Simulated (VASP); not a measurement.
# Be3CdTe4 (P-4m2) in VASP: notebook

The runs below take Be3CdTe4 through single point, with PBE.

Everything below comes from runs of VASP 6.6.1. Logs are shortened: lines on timing, memory, paths and dates and some standing lists are left out, and cuts for length are marked.

### Step 1. The structure

It takes space group P-4m2 (No. 115, tetragonal). Conventional cell: a = 4.131 Å, b = 4.131 Å, c = 12.076 Å, α = 90.00°, β = 90.00°, γ = 90.00°. Be (site symmetry -4m2) is surrounded by 4 Te at 2.49 Å. Be (site symmetry 2mm) is surrounded by 4 Te at 2.47 to 2.49 Å. Around Cd (site symmetry -4m2) lie 4 Te at 2.81 Å. Te (site symmetry 2mm) is surrounded by 4 Be at 2.49 Å. Te (site symmetry 2mm) has 2 Be at 2.47 Å and 2 Cd at 2.81 Å as nearest neighbours.

The cell was built by a generator and needn't be a form met in nature.

### Step 2. Single point, PBE

Contents of INCAR:

```
SYSTEM = Be3CdTe4
ALGO = Fast
EDIFF = 1E-5
ENCUT = 520
GGA = PE
ISIF = 2
ISMEAR = 0
LASPH = .True.
LCHARG = .False.
LREAL = Auto
LWAVE = .False.
NELM = 80
PREC = Normal
SIGMA = 0.05
```

Contents of KPOINTS:

```
k-points
0
Gamma
  4 4 2
  0 0 0
```

Contents of POSCAR:

```
Be3CdTe4
1.0
    4.1311800000      0.0000000000      0.0000000000
    0.0000000000      4.1311800000      0.0000000000
    0.0000000000      0.0000000000     12.0760100000
Be Cd Te
3 1 4
Direct
    0.0000000000      0.0000000000      0.5000000000
    0.5000000000      0.5000000000      0.7298490000
    0.5000000000      0.5000000000      0.2701510000
    0.0000000000      0.0000000000      0.0000000000
    0.0000000000      0.5000000000      0.6146430000
    0.5000000000      0.0000000000      0.3853570000
    0.5000000000      0.0000000000      0.8418090000
    0.0000000000      0.5000000000      0.1581910000
```

Potentials or basis: VASP PAW PBE potentials, release 64 (Be, Cd, Te).

On the command line:

```bash
$ cat potpaw_PBE.64/Be/POTCAR potpaw_PBE.64/Cd/POTCAR potpaw_PBE.64/Te/POTCAR > POTCAR
$ mpirun -np 1 vasp_std > vasp.out
```

OUTCAR:

```text
SYSTEM = Be3CdTe4
   EDIFF = 1E-5
   ENCUT = 520
   GGA = PE
   ISIF = 2
   ISMEAR = 0
   LASPH = .True.
   LREAL = Auto
   NELM = 80
   PREC = Normal

 ion  position               nearest neighbor table
   1  0.000  0.000  0.500-   5 2.49   6 2.49   5 2.49   6 2.49
   2  0.500  0.500  0.730-   7 2.47   7 2.47   5 2.49   5 2.49
   3  0.500  0.500  0.270-   8 2.47   8 2.47   6 2.49   6 2.49
   4  0.000  0.000  0.000-   7 2.81   8 2.81   8 2.81   7 2.81
   5  0.000  0.500  0.615-   1 2.49   1 2.49   2 2.49   2 2.49
   6  0.500  0.000  0.385-   1 2.49   1 2.49   3 2.49   3 2.49
   7  0.500  0.000  0.842-   2 2.47   2 2.47   4 2.81   4 2.81
   8  0.000  0.500  0.158-   3 2.47   3 2.47   4 2.81   4 2.81

  LATTYP: Found a simple tetragonal cell.
 ALAT       =     4.1311800000
 C/A-ratio  =     2.9231381833

  Lattice vectors:

 A1 = (   4.1311800000,   0.0000000000,   0.0000000000)
 A2 = (   0.0000000000,   4.1311800000,   0.0000000000)
 A3 = (   0.0000000000,   0.0000000000,  12.0760100000)

Analysis of symmetry for initial positions (statically):
=====================================================================
 Subroutine PRICEL returns:
 Original cell was already a primitive cell.

 Routine SETGRP: Setting up the symmetry group for a
 simple tetragonal supercell.

 Subroutine GETGRP returns: Found  8 space group operations
 (whereof  8 operations were pure point group operations)
 out of a pool of 16 trial point group operations.

The static configuration has the point symmetry D_2d.

Analysis of symmetry for dynamics (positions and initial velocities):
=====================================================================
 Subroutine PRICEL returns:
 Original cell was already a primitive cell.

 Routine SETGRP: Setting up the symmetry group for a
 simple tetragonal supercell.

 Subroutine GETGRP returns: Found  8 space group operations
 (whereof  8 operations were pure point group operations)
 out of a pool of 16 trial point group operations.

The dynamic configuration has the point symmetry D_2d.

 Subroutine INISYM returns: Found  8 space group operations
 (whereof  8 operations are pure point group operations),
 and found     1 'primitive' translations

----------------------------------------------------------------------------------------

                                     Primitive cell

  volume of cell :     206.0970

  direct lattice vectors                    reciprocal lattice vectors
     4.131180000  0.000000000  0.000000000     0.242061590  0.000000000  0.000000000
     0.000000000  4.131180000  0.000000000     0.000000000  0.242061590  0.000000000
     0.000000000  0.000000000 12.076010000     0.000000000  0.000000000  0.082808809

  length of vectors
     4.131180000  4.131180000 12.076010000     0.242061590  0.242061590  0.082808809

  position of ions in fractional coordinates (direct lattice)
     0.000000000  0.000000000  0.500000000
     0.500000000  0.500000000  0.729849000
     0.500000000  0.500000000  0.270151000
     0.000000000  0.000000000  0.000000000
     0.000000000  0.500000000  0.614643000
     0.500000000  0.000000000  0.385357000
     0.500000000  0.000000000  0.841809000
     0.000000000  0.500000000  0.158191000

  ion indices of the primitive-cell ions
   primitive index   ion index
                 1           1
                 2           2
                 3           3
                 4           4
                 5           5
                 6           6
                 7           7
                 8           8

----------------------------------------------------------------------------------------

 KPOINTS: k-points

Automatic generation of k-mesh.
 Grid dimensions read from file:
 generate k-points for:    4    4    2

 Generating k-lattice:

  Cartesian coordinates                     Fractional coordinates (reciprocal lattice)
     0.060515398  0.000000000  0.000000000     0.250000000  0.000000000  0.000000000
     0.000000000  0.060515398  0.000000000     0.000000000  0.250000000  0.000000000
     0.000000000  0.000000000  0.041404404     0.000000000  0.000000000  0.500000000

  Length of vectors
     0.060515398  0.060515398  0.041404404

  Shift w.r.t. Gamma in fractional coordinates (k-lattice)
     0.000000000  0.000000000  0.000000000

 Subroutine IBZKPT returns following result:
 ===========================================

 Found     12 irreducible k-points:

 Following reciprocal coordinates:
            Coordinates               Weight
  0.000000  0.000000  0.000000      1.000000
  0.250000  0.000000  0.000000      4.000000
  0.500000  0.000000  0.000000      2.000000
  0.250000  0.250000  0.000000      4.000000
  0.500000  0.250000  0.000000      4.000000
  0.500000  0.500000  0.000000      1.000000
  0.000000  0.000000  0.500000      1.000000
  0.250000  0.000000  0.500000      4.000000
  0.500000  0.000000  0.500000      2.000000
  0.250000  0.250000  0.500000      4.000000
  0.500000  0.250000  0.500000      4.000000
  0.500000  0.500000  0.500000      1.000000
   k-points           NKPTS =     12   k-points in BZ     NKDIM =     12   number of bands    NBANDS=     26
   number of dos      NEDOS =    301   number of ions     NIONS =      8
   total plane-waves  NPLWV =  40320
   dimension x,y,z NGX =    24 NGY =   24 NGZ =   70
   dimension x,y,z NGXF=    48 NGYF=   48 NGZF=  140
   ions per type =               3   1   4
   NGX,Y,Z   is equivalent  to a cutoff of   9.66,  9.66,  9.64 a.u.
   NGXF,Y,Z  is equivalent  to a cutoff of  19.32, 19.32, 19.27 a.u.
 SYSTEM =  Be3CdTe4
   PREC   = normal    normal or accurate (medium, high low for compatibility)
   ISTART =      0    job   : 0-new  1-cont  2-samecut
   ICHARG =      2    charge: 1-file 2-atom 10-const
   ISPIN  =      1    spin polarized calculation?
   LNONCOLLINEAR =      F non collinear calculations
   LSORBIT =      F    spin-orbit coupling
   LASPH  =      T    aspherical Exc in radial PAW
   ENCUT  =  520.0 eV  38.22 Ry    6.18 a.u.   7.68  7.68 22.45*2*pi/ulx,y,z
   NELM   =     80;   NELMIN=  2; NELMDL= -5     # of ELM steps
   EDIFF  = 0.1E-04   stopping-criterion for ELM
   LREAL  =      T    real-space projection
   EDIFFG = 0.1E-03   stopping-criterion for IOM
   NSW    =      0    number of steps for IOM
   IBRION =     -1    ionic relax: 0-MD 1-quasi-New 2-CG
   NFREE  =      0    steps in history (QN), initial steepest desc. (CG)
   ISIF   =      2    stress and relaxation
   ISYM   =      2    0-nonsym 1-usesym 2-fastsym
   POTIM  = 0.5000    time-step for ionic-motion
   TEBEG  =    0.0;   TEEND  =   0.0 temperature during run
   PSTRESS=    0.0 pullay stress
   NELECT =      42.0000    total number of electrons
   NUPDOWN=      -1.0000    fix difference up-down
   EMIN   =  10.00;   EMAX   =-10.00  energy-range for DOS
   EFERMI =   0.00;   METHOD = LEGACY
   ISMEAR =     0;   SIGMA  =   0.05  broadening in eV -4-tet -1-fermi 0-gaus
   EFERMI_NEDOS =   21; number of points for ismear=-14 and -15
   IALGO  =     68    algorithm
   IMIX   =      4    mixing-type and parameters
     AMIX     =   0.40;   BMIX     =  1.00
     AMIX_MAG =   1.60;   BMIX_MAG =  1.00
  volume/ion in A,a.u.               =      25.76       173.85
  Fermi-wavevector in a.u.,A,eV,Ry     =   0.963387  1.820537 12.627759  0.928114
  Thomas-Fermi vector in A             =   2.092928
   LORBIT       =      0    0 simple, 1 ext, 2 COOP (PROOUT), +10 PAW based schemes
   GGA     = PE    functional components
   LHFCALC =     F    Hartree Fock is set to
   AEXX    =    0.0000 exact exchange contribution
   IVDW    =     0    specifies the selected vdW correction
   LEPSILON=     F    determine dielectric tensor
   LRPA    =     F    only Hartree local field effects (RPA)
 non-spin polarized calculation
 RMM-DIIS sequential band-by-band and
 Gauss-broadening in eV      SIGMA  =   0.05
  energy-cutoff  :      520.00
  volume of cell :      206.10
 maximum number of plane-waves:      5584
   NGX = 15   NGY = 15   NGZ = 45

 number of electron      42.0000037 magnetization

 Free energy of the ion-electron system (eV)
  ---------------------------------------------------
  entropy T*S    EENTRO =        -0.00000000
  ext. energy  EPLUGINS =         0.00000000
  ---------------------------------------------------
  free energy    TOTEN  =       -27.23512556 eV

  energy without entropy =      -27.23512556  energy(sigma->0) =      -27.23512556

 E-fermi :   4.4659     XC(G=0):  -8.8465

 val. band max:        4.1924471548   @ k =   0.0000   0.0000   0.0000
 cond. band min:       5.9790282364   @ k =   0.5000   0.5000   0.0000
 fundamental gap:      1.7865810816
 Fermi energy:         4.4659238071

 k-point     1 :       0.0000    0.0000    0.0000
  band No.  band energies     occupation
      1      -7.8545      2.00000
      2      -7.3687      2.00000
      3      -7.0166      2.00000
      4      -6.3607      2.00000
      5      -4.2901      2.00000
      6      -4.2901      2.00000
[... 18 lines left out ...]
     25       6.8516      0.00000
     26       6.9748      0.00000

 k-point     2 :       0.2500    0.0000    0.0000
  band No.  band energies     occupation
      1      -7.5323      2.00000
      2      -7.1448      2.00000
      3      -6.8626      2.00000
      4      -6.3955      2.00000
      5      -4.2989      2.00000
      6      -4.2827      2.00000
[... 18 lines left out ...]
     25       7.4673      0.00000
     26       8.0329      0.00000

 k-point     3 :       0.5000    0.0000    0.0000
  band No.  band energies     occupation
      1      -6.8847      2.00000
      2      -6.8012      2.00000
      3      -6.7810      2.00000
      4      -6.7486      2.00000
      5      -4.2761      2.00000
      6      -4.2751      2.00000
[... 224 lines left out ...]
 k-point    11 :       0.5000    0.2500    0.5000
  band No.  band energies     occupation
      1      -6.7078      2.00000
      2      -6.6408      2.00000
      3      -6.5800      2.00000
      4      -6.5788      2.00000
      5      -4.2307      2.00000
      6      -4.2135      2.00000
[... 18 lines left out ...]
     25       7.3369      0.00000
     26       8.7075      0.00000

 k-point    12 :       0.5000    0.5000    0.5000
  band No.  band energies     occupation
      1      -6.5078      2.00000
      2      -6.5078      2.00000
      3      -6.3470      2.00000
      4      -6.3470      2.00000
      5      -4.2507      2.00000
      6      -4.1776      2.00000
[... 18 lines left out ...]
     25       7.1213      0.00000
     26       7.1445      0.00000

------------------------ aborting loop because EDIFF is reached ----------------------------------------

  FORCE on cell =-STRESS in cart. coord.  units (eV):
  Direction    XX          YY          ZZ          XY          YZ          ZX
  --------------------------------------------------------------------------------------
  -------------------------------------------------------------------------------------
  Total        0.5056236      0.5056236     -0.1464187      0.0000000     -0.0000000     -0.0000000
  in kB        3.9306670      3.9306670     -1.1382438      0.0000000     -0.0000000     -0.0000000
  external PRESSURE =       2.2410301 kB  Pullay stress =       0.0000000 kB

 VOLUME and BASIS-vectors are now :
 -----------------------------------------------------------------------------
  energy-cutoff  :      520.00
  volume of cell :      206.10
      direct lattice vectors                 reciprocal lattice vectors
     4.131180000  0.000000000  0.000000000     0.242061590  0.000000000  0.000000000
     0.000000000  4.131180000  0.000000000     0.000000000  0.242061590  0.000000000
     0.000000000  0.000000000 12.076010000     0.000000000  0.000000000  0.082808809

 POSITION                                       TOTAL-FORCE (eV/Angst)
 -----------------------------------------------------------------------------------
      0.00000      0.00000      6.03801         0.000000     -0.000000      0.000000
      2.06559      2.06559      8.81366         0.000000     -0.000000     -0.000678
      2.06559      2.06559      3.26235         0.000000     -0.000000      0.000678
      0.00000      0.00000      0.00000         0.000000      0.000000      0.000000
      0.00000      2.06559      7.42244         0.000000      0.000000      0.024345
      2.06559      0.00000      4.65357         0.000000     -0.000000     -0.024345
      2.06559      0.00000     10.16569        -0.000000      0.000000     -0.041004
      0.00000      2.06559      1.91032         0.000000     -0.000000      0.041004
 -----------------------------------------------------------------------------------
    total drift:                               -0.000000      0.000000     -0.000000

  FREE ENERGIE OF THE ION-ELECTRON SYSTEM (eV)
  ---------------------------------------------------
  free  energy   TOTEN  =       -27.2351255559 eV

  energy  without entropy=      -27.2351255559  energy(sigma->0) =      -27.23512556
```

Run time: 29 s. Hardware: 1 thread of AMD EPYC 7R43 (Zen 3), shared host; peak memory 0.18 GiB.

Results:

```
Free energy            : -27.2351 eV
Pressure               : 0.2 GPa
Largest force          : 0.041 eV/Å
Band gap on the k mesh : 1.79 eV, indirect (least direct gap 1.87 eV)
```

Forces in eV/Å, atoms in the order of the input:
```
Be   0.000  0.000  0.000
Be   0.000  0.000 -0.001
Be   0.000  0.000  0.001
Cd   0.000  0.000  0.000
Te   0.000  0.000  0.024
Te   0.000  0.000 -0.024
Te   0.000  0.000 -0.041
Te   0.000  0.000  0.041
```

Stress tensor (GPa, compression positive):
```
 0.39  0.00  0.00
 0.00  0.39  0.00
 0.00  0.00 -0.11
```

Caveat: spin-orbit coupling is left out, which moves the levels of the heavy elements.

### Step 3. Single point, PBE

This run uses another cell than the first one, of 25.69 Å³/atom, 0.997 times its volume.

INCAR is that of step 2.

Contents of KPOINTS:

```
k-points
0
Gamma
  4 4 4
  0 0 0
```

Contents of POSCAR:

```
Be3CdTe4
1.0
   -2.9609200000      2.9609200000      5.8611800000
    2.9609200000     -2.9609200000      5.8611800000
    2.9609200000      2.9609200000     -5.8611800000
Be Cd Te
3 1 4
Direct
    0.2500000000      0.7500000000      0.5000000000
    0.7500000000      0.2500000000      0.5000000000
    0.0000000000      0.0000000000      0.0000000000
    0.5000000000      0.5000000000      0.0000000000
    0.6400290000      0.6400290000      0.5502010000
    0.0898290000      0.0898290000      0.4497990000
    0.3599710000      0.9101710000      0.0000000000
    0.9101710000      0.3599710000      0.0000000000
```

Potentials or basis: VASP PAW PBE potentials, release 64 (Be, Cd, Te).

On the command line:

```bash
$ cat potpaw_PBE.64/Be/POTCAR potpaw_PBE.64/Cd/POTCAR potpaw_PBE.64/Te/POTCAR > POTCAR
$ mpirun -np 1 vasp_std > vasp.out
```

It took 44 s on 1 thread of AMD EPYC 7R43 (Zen 3), shared host; peak memory 0.22 GiB.

It converged, with:

| Property | Result |
| --- | --- |
| Free energy | -27.3485 eV |
| Pressure | 0.0 GPa |
| Largest force | 0.017 eV/Å |
| Band gap on the k mesh | 2.04 eV, indirect (least direct gap 2.13 eV) |

Forces on the atoms (eV/Å):
```
Be   0.000  0.000  0.000
Be   0.000  0.000  0.000
Be   0.000  0.000  0.000
Cd   0.000  0.000  0.000
Te  -0.003 -0.003 -0.017
Te   0.003  0.003 -0.017
Te  -0.003  0.003  0.017
Te   0.003 -0.003  0.017
```

Levels at points of the mesh, in eV from the valence-band top:
```csv
k point,band 19,band 20,band 21,band 22,band 23,band 24
"(0.00, 0.00, 0.00)",-0.22,0.00,0.00,2.13,2.26,2.56
"(0.50, 0.00, 0.00)",-1.33,-1.00,-1.00,3.40,3.67,3.74
"(0.50, 0.50, 0.00)",-1.05,-0.63,-0.61,2.27,2.54,3.20
"(0.50, 0.50, 0.50)",-1.93,-0.96,-0.96,2.04,2.25,2.25
```

Caveat: spin-orbit coupling is left out, which moves the levels of the heavy elements.

### Step 4. Single point, PBE

INCAR is that of step 3.

Contents of KPOINTS:

```
k-points
0
Gamma
  2 3 3
  0 0 0
```

Contents of POSCAR:

```
Be3CdTe4
1.0
    8.3273800000      0.0000000000      0.0000000000
    0.0000000000      7.1831800000      0.0000000000
    0.0000000000      0.0000000000      6.8522300000
Be Cd Te
6 2 8
Direct
    0.7510260000      0.6626840000      0.4992460000
    0.2489740000      0.6626840000      0.4992460000
    0.5000000000      0.8204890000      0.9998030000
    0.0000000000      0.1795110000      0.4998030000
    0.2510260000      0.3373160000      0.9992460000
    0.7489740000      0.3373160000      0.9992460000
    0.0000000000      0.8366290000      0.0052420000
    0.5000000000      0.1633710000      0.5052420000
    0.0000000000      0.8432310000      0.4161050000
    0.5000000000      0.7945780000      0.3605610000
    0.7270620000      0.6514230000      0.8601190000
    0.2729380000      0.6514230000      0.8601190000
    0.2270620000      0.3485770000      0.3601190000
    0.7729380000      0.3485770000      0.3601190000
    0.5000000000      0.1567690000      0.9161050000
    0.0000000000      0.2054220000      0.8605610000
```

On the command line:

```bash
$ cat potpaw_PBE.64/Be/POTCAR potpaw_PBE.64/Cd/POTCAR potpaw_PBE.64/Te/POTCAR > POTCAR
$ mpirun -np 1 vasp_std > vasp.out
```

Wall time 70 s (1 thread of AMD EPYC 7R43 (Zen 3), shared host); peak memory 0.29 GiB.

The run converged. Its results:

| Property | Result |
| --- | --- |
| Free energy | -54.7132 eV |
| Pressure | 0.1 GPa |
| Largest force | 0.039 eV/Å |
| Band gap on the k mesh | 1.96 eV, indirect (least direct gap 1.99 eV) |

Forces on the atoms (eV/Å):
```
Be  -0.001  0.002  0.000
Be   0.001  0.002  0.000
Be   0.000 -0.014 -0.009
Be   0.000  0.014 -0.009
Be  -0.001 -0.002  0.000
Be   0.001 -0.002  0.000
Cd   0.000  0.015  0.010
Cd   0.000 -0.015  0.010
Te   0.000  0.004  0.012
Te   0.000 -0.005 -0.017
Te   0.039 -0.003  0.002
Te  -0.039 -0.003  0.002
Te   0.039  0.003  0.002
Te  -0.039  0.003  0.002
Te   0.000 -0.004  0.012
Te   0.000  0.005 -0.017
```

Stress tensor (GPa, compression positive):
```
 0.31  0.00  0.00
 0.00 -0.04  0.00
 0.00  0.00 -0.05
```

Levels at points of the mesh, in eV from the valence-band top:
```
           k point  band 40  band 41  band 42  band 43  band 44  band 45
(0.00, 0.00, 0.00)    -0.25    -0.11     0.00     1.99     2.10     2.54
(0.50, 0.00, 0.00)    -0.76    -0.66    -0.66     2.71     2.71     3.12
```

Caveat: spin-orbit coupling is left out, which moves the levels of the heavy elements; an odd mesh through Γ misses points on the zone boundary, where band edges often lie.

### Step 5. Overview

```tsv
cell	k mesh	gap on the mesh (eV)	pressure (GPa)	largest force (eV/Å)
P-4m2, 25.76 Å³/atom	4 × 4 × 2	1.79	0.2	0.04
I-42m, 25.69 Å³/atom	4 × 4 × 4	2.04	0.0	0.02
Pmn2_1, 25.62 Å³/atom	2 × 3 × 3	1.96	0.1	0.04
```

Alike in all rows: task single point; level PBE; potentials or basis VASP PAW PBE potentials, release 64 (Be, Cd, Te); no spin polarisation; cutoff (eV) 520; smearing gaussian 0.05 eV.

Without relaxation the gap runs from 1.79 eV (PBE) to 2.04 eV (PBE); the meshes differ, which moves gaps too.

Caveats: spin-orbit coupling is left out, which moves the levels of the heavy elements; an odd mesh through Γ misses points on the zone boundary, where band edges often lie (some runs).

Total energies depend on the potentials used, so only differences within one code and one set of settings carry meaning.

A closer look at the VASP input:

There is a warning in the output of some of the VASP runs behind these results:

```
You have a (more or less) 'small supercell' and for smaller cells
it is recommended to use the reciprocal-space projection scheme!
The real-space optimization is not efficient for small cells and it
is also less accurate ...
Therefore, set LREAL=.FALSE. in the INCAR file.
```

LREAL evaluates the projectors on a real-space grid. That approximation is meant to save time in large cells, and LREAL = .FALSE. avoids its error.

Each run in the table below was done again with the change shown and all else as before. The warning no longer appears. No other runs are compared here.

| run | change | quantity | first run | second run |
| --- | --- | --- | --- | --- |
| Be3CdTe4, PBE, 4×4×2 mesh | LREAL Auto → .FALSE. | pressure (GPa) | 0.22 | 0.10 |
| Be3CdTe4, PBE, 4×4×4 mesh | LREAL Auto → .FALSE. | largest force on an atom (eV/Å) | 0.017 | 0.003 |

The changes in the table are small in absolute terms, which could only be known by checking.

All runs used VASP 6.6.1, the later ones in a build with local bug fixes. The second runs took 20 s to 23 s each on one core of an Intel Xeon, on a shared host.
